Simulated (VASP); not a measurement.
# GaAs: dielectric tensor with r2SCAN

GaAs:

```xyz
2
Lattice="0.0825 2.8306 2.8306 2.8306 0.0825 2.8306 2.8306 2.8306 0.0825" Properties=species:S:1:pos:R:3 pbc="T T T"
Ga    0.0118    0.0118    0.0118
As    1.4241    1.4241    1.4241
```

This cell differs from its parent crystal: epitaxial 111 strain -3.0%.

```
Program                : VASP 6.6.1
Task                   : dielectric tensor
Functional             : r2SCAN
Potentials or basis    : VASP PAW PBE potentials, release 64 (Ga_d, As)
Cutoff                 : 520 eV
k mesh                 : 6 × 6 × 6
Occupations            : gaussian, width 0.01 eV
Spin                   : no spin polarisation
Dipole correction      : no
Further INCAR settings : ALGO = Normal; EDIFF = 1e-08
```

```yaml
Band_gap_on_the_k_mesh: 1.09 eV
Electronic_dielectric_tensor_diagonal: 10.55
Born_charges_mean_of_the_diagonal: Ga +2.07; As -2.07 e
```

Levels at points of the mesh, in eV from the valence-band top:
```tsv
k point	band 5	band 6	band 7	band 8	band 9	band 10	band 11	band 12	band 13
(0.00, 0.00, 0.00)	-15.36	-13.66	-0.43	0.00	0.00	1.09	3.70	4.08	4.08
(0.50, 0.00, 0.00)	-15.35	-11.61	-7.16	-1.57	-1.35	1.17	4.72	4.86	8.10
(0.50, 0.50, 0.00)	-15.35	-10.84	-7.34	-3.25	-2.88	1.37	1.95	10.88	10.92
(0.50, 0.50, 0.50)	-15.36	-11.86	-7.29	-1.15	-1.15	1.83	5.08	5.08	8.45
```

Electronic dielectric tensor:
```
10.55  0.31  0.31
 0.31 10.55  0.31
 0.31  0.31 10.55
```

Born effective charge tensors (e):
atom 1, Ga
```
2.07 0.08 0.08
0.08 2.07 0.08
0.08 0.08 2.07
```
atom 2, As
```
-2.07 -0.08 -0.08
-0.08 -2.07 -0.08
-0.08 -0.08 -2.07
```

Dipole moments of the cell (e·Å, modulo the quantum; the electronic one includes what the last applied field induces): ionic 7.274, 7.274, 7.274; electronic -0.087, -0.087, -0.065

Run time: 49 min on 1 thread of Intel(R) Xeon(R) Platinum 8375C CPU @ 2.90GHz (Ice Lake) (shared host), peak memory 0.33 GiB.

Caveat: the cell differs from its parent crystal (epitaxial 111 strain -3.0%). A k mesh can miss the band edges.

A second look at the settings:

The output of the VASP run above holds a warning:

```
One or more components of EFIELD_PEAD are too large for comfort. In
all probability, you are too near to the onset of Zener tunneling.
Possible SOLUTIONS:
) Choose a smaller electric field.
) Use a less dense grid of k-points.
```

The finite field is too strong for this gap and k mesh. Near the onset of Zener tunnelling the polarised state is no longer stable, and the response needn't be linear. A weaker field also needs a tight EDIFF, as the signal shrinks with it.

The run was repeated with this line in the INCAR, and nothing else changed:

```
EFIELD_PEAD = 0.002 0.002 0.002
```

The warning no longer appears.

|  | first run | second run |
| --- | --- | --- |
| electronic dielectric constant, mean of the diagonal | 10.55 | 10.41 |
| largest Born charge in size, mean of the diagonal (e) | 2.07 | 2.06 |

With the change the dielectric constant falls by 0.14 (1.3 %). The weaker field's signal is nearer the noise of the electronic convergence, so the difference is a guide to the uncertainty rather than a correction.

Both runs used VASP 6.6.1, the later one in a build with local bug fixes that don't change this comparison. The second took 13 min on one core of an Intel Xeon 6975P-C, on a shared host.

The run was started with:

```sh
cat potpaw_PBE.64/Ga_d/POTCAR potpaw_PBE.64/As/POTCAR > POTCAR
mpirun -np 1 vasp_std > vasp.out
```
